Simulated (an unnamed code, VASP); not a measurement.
# Si3Ge in VASP and in the unnamed code

Contents of INCAR:

```
PREC = Accurate
ENCUT = 500
EDIFF = 1E-7
ISMEAR = 0
SIGMA = 0.1
LREAL = F
LASPH = T
NELM = 120
ALGO = Normal
ISIF = 3
LWAVE = F
LCHARG = F
GGA = PE
IBRION = 2
NSW = 90
EDIFFG = -0.04
GGA_COMPAT = F
NELMIN = 4
```

The input KPOINTS:

```
regular mesh
0
Gamma
  6 6 2
```

File POSCAR:

```
Si3Ge
1.0
    2.7839507500      0.0000000000      0.0000000000
   -1.3919753700      2.4109720700      0.0000000000
    0.0000000000      0.0000000000      9.6651072500
Si Ge
3 1
Direct
    0.6666666700      0.3333333300      0.2500000000
    0.6666666700      0.3333333300      0.7500000000
    0.3333333300      0.6666666700      0.5000000000
    0.3333333300      0.6666666700      0.0000000000
```

Input for the unnamed code:

```yaml
crystal:
  lattice:
    - [2.78395075, 0.0, 0.0]
    - [-1.39197537, 2.41097207, 0.0]
    - [0.0, 0.0, 9.66510725]
  atoms:
    - { symbol: Si, position: [0.66666667, 0.33333333, 0.25] }
    - { symbol: Si, position: [0.66666667, 0.33333333, 0.75] }
    - { symbol: Si, position: [0.33333333, 0.66666667, 0.5] }
    - { symbol: Ge, position: [0.33333333, 0.66666667, 0.0] }
basis:
  ecutwfc: 420
kpoints:
  mp_grid: { grid: [6, 6, 2] }
hamiltonian:
  xc: pbe
scf:
  occupations: { method: gaussian, width: 0.1 }
  lower_state_search: "off"
output:
  forces: true
  stress: true
  eigenvalues: true
relax:
  adjacent_minimum: "off"
  f_tol: 0.04
  max_steps: 70
  cell: { stress_tol: 0.4 }
```

Alike in both runs: task relaxation of cell and atoms; functional PBE; k mesh 6 × 6 × 2; occupations gaussian, width 0.1 eV; no spin polarisation.

|  | VASP | unnamed code |
| --- | --- | --- |
| version | VASP 6.6.1 | unnamed code |
| potentials or method | VASP PAW PBE potentials, release 64 (Si, Ge_d), cutoff 500 eV | scalar-relativistic, plane waves, PAW |
| valence electrons in the cell | 26 | 26 |

|  | VASP | unnamed code | unnamed code less VASP |
| --- | --- | --- | --- |
| gap on the k mesh at the Fermi level, each at its own relaxed structure (eV) | none | none | - |
| relaxed volume (Å³/atom) | 15.86 | 15.88 | +0.021 |
| relaxed cell length with the largest relative difference (Å) | 2.826 | 2.828 | +0.0013 |

A gap of «none» marks a metal or a gap that the smearing closes.

The k mesh is coarse, so the values compare programs but aren't converged. Noted on VASP's run: too few bands were computed for a metal, which may touch its energy and stress.

Cost of the runs:

|  | VASP | unnamed code |
| --- | --- | --- |
| wall time | not given | 19 s |
| run on | 1 core | 1 thread |
| processor | Intel Xeon Platinum 8375C (Ice Lake) | Intel Xeon at 2.7 GHz |
| launch command | `mpirun -np 1 vasp_std > vasp.out` | `dft run input.yaml --threads 1 --pin off --max-ram 2560MiB --backend cpu --events-out ev --progress --plain --runs-dir out` |

Each time is that of a single run on a host shared with other jobs, which can slow it. The unnamed code's time covers its whole relaxation, of 7 steps. The unnamed code was a development build. These times show the scale of the cost.

Follow-up:

There is a warning in the output of the VASP run above:

```
Your highest band is occupied at some k-points! Unless you are
performing a calculation for an insulator or semiconductor, without
unoccupied bands, you have included TOO FEW BANDS!! Please increase
the parameter NBANDS in file INCAR to ensure that the highest band
is unoccupied at all k-points. It is always recommended to include
a few unoccupied bands to accelerate the convergence of
molecular-dynamics runs (even for insulators or semiconductors),
since the presence of unoccupied bands improves wavefunction
prediction and helps to suppress 'band-crossings'.
```

With 17 bands the highest one wasn't always empty. A run without an empty band can't tell whether further states should be occupied, and if they should, its results are off.

The run was repeated with this line in the INCAR, all else as before:

```
NBANDS = 24
```

The warning no longer appears.

|  | first run | second run |
| --- | --- | --- |
| relaxed volume per atom (Å³) | 15.86 | 15.89 |
| relaxed length of the first cell vector (Å) | 2.826 | 2.829 |

Here the values hardly move, which could only be known by checking.

Both runs used VASP 6.6.1, the later one in a build with local bug fixes.
